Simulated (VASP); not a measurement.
**GaN: dielectric tensor with r2SCAN**

Crystal: GaN.

```
Ga N
1.0
     0.00000    2.31642    2.31642
     2.31642    0.00000    2.31642
     2.31642    2.31642    0.00000
Ga N
1 1
Direct
  0.00000 0.00000 0.00000
  0.25000 0.25000 0.25000
```

This cell differs from its parent crystal: strain +3.0%.

| Quantity | Value |
| --- | --- |
| Program | VASP 6.6.1 |
| Task | dielectric tensor |
| Functional | r2SCAN |
| Potentials or basis | VASP PAW PBE potentials, release 64 (Ga_d, N) |
| Cutoff | 520 eV |
| k mesh | 8 × 8 × 8 |
| Occupations | gaussian, width 0.01 eV |
| Spin | no spin polarisation |
| Dipole correction | no |
| Further INCAR settings | ALGO = Normal; EDIFF = 1e-08 |

- Band gap on the k mesh: 1.57 eV
- Electronic dielectric tensor (diagonal): 5.90
- Born charges (mean of the diagonal): Ga +2.72; N -2.72 e

Levels at points of the mesh, in eV from the valence-band top:
| k point | band 5 | band 6 | band 7 | band 8 | band 9 | band 10 | band 11 | band 12 | band 13 |
| --- | --- | --- | --- | --- | --- | --- | --- | --- | --- |
| (0.00, 0.00, 0.00) | -13.53 | -13.53 | 0.00 | 0.00 | 0.00 | 1.57 | 10.46 | 10.46 | 10.46 |
| (0.50, 0.00, 0.00) | -13.49 | -12.40 | -6.63 | -0.90 | -0.90 | 4.58 | 8.99 | 10.55 | 10.55 |
| (0.50, 0.50, 0.00) | -13.47 | -12.01 | -5.88 | -2.50 | -2.50 | 3.73 | 6.72 | 11.97 | 14.04 |

Electronic dielectric tensor:
```
5.90 0.00 0.00
0.00 5.90 0.00
0.00 0.00 5.90
```

Born effective charge tensors (e):
atom 1, Ga
```
2.72 0.00 0.00
0.00 2.72 0.00
0.00 0.00 2.72
```
atom 2, N
```
-2.72  0.00  0.00
 0.00 -2.72  0.00
 0.00  0.00 -2.72
```

Dipole moments of the cell (e·Å, modulo the quantum; the electronic one includes what the last applied field induces): ionic 5.791, 5.791, 5.791; electronic 0.002, 0.002, 0.008

It took 14 min on 1 thread of Intel(R) Xeon(R) 6975P-C (Granite Rapids) (shared host), peak memory 0.31 GiB.

Caveat: the cell differs from its parent crystal (strain +3.0%); the structure was generated, so it needn't be the stable form of GaN.

A closer look at the VASP input:

There is a warning in the output of the VASP run above:

```
One or more components of EFIELD_PEAD are too large for comfort. In
all probability, you are too near to the onset of Zener tunneling.
Possible SOLUTIONS:
) Choose a smaller electric field.
) Use a less dense grid of k-points.
```

The finite field is too strong for this gap and k mesh. Near the onset of Zener tunnelling the polarised state is no longer stable, and the response needn't be linear. A weaker field also needs a tight EDIFF, as the signal shrinks with it.

So the calculation was run again with this line in the INCAR, all else as before:

```
EFIELD_PEAD = 0.002 0.002 0.002
```

The warning no longer appears.

|  | first run | second run |
| --- | --- | --- |
| electronic dielectric constant, mean of the diagonal | 5.90 | 5.79 |
| largest Born charge in size, mean of the diagonal (e) | 2.72 | 2.74 |

With the change the dielectric constant falls by 0.11 (1.9 %) and the largest Born charge rises by 0.02 e. The weaker field's signal is nearer the noise of the electronic convergence, so the difference is a guide to the uncertainty rather than a correction.

Both runs used VASP 6.6.1, the later one in a build with local bug fixes that don't change this comparison. The second took 11 min on one core of an Intel Xeon 6975P-C, on a shared host.

The calculation was started with:

```sh
cat potpaw_PBE.64/Ga_d/POTCAR potpaw_PBE.64/N/POTCAR > POTCAR
mpirun -np 1 vasp_std > vasp.out
```
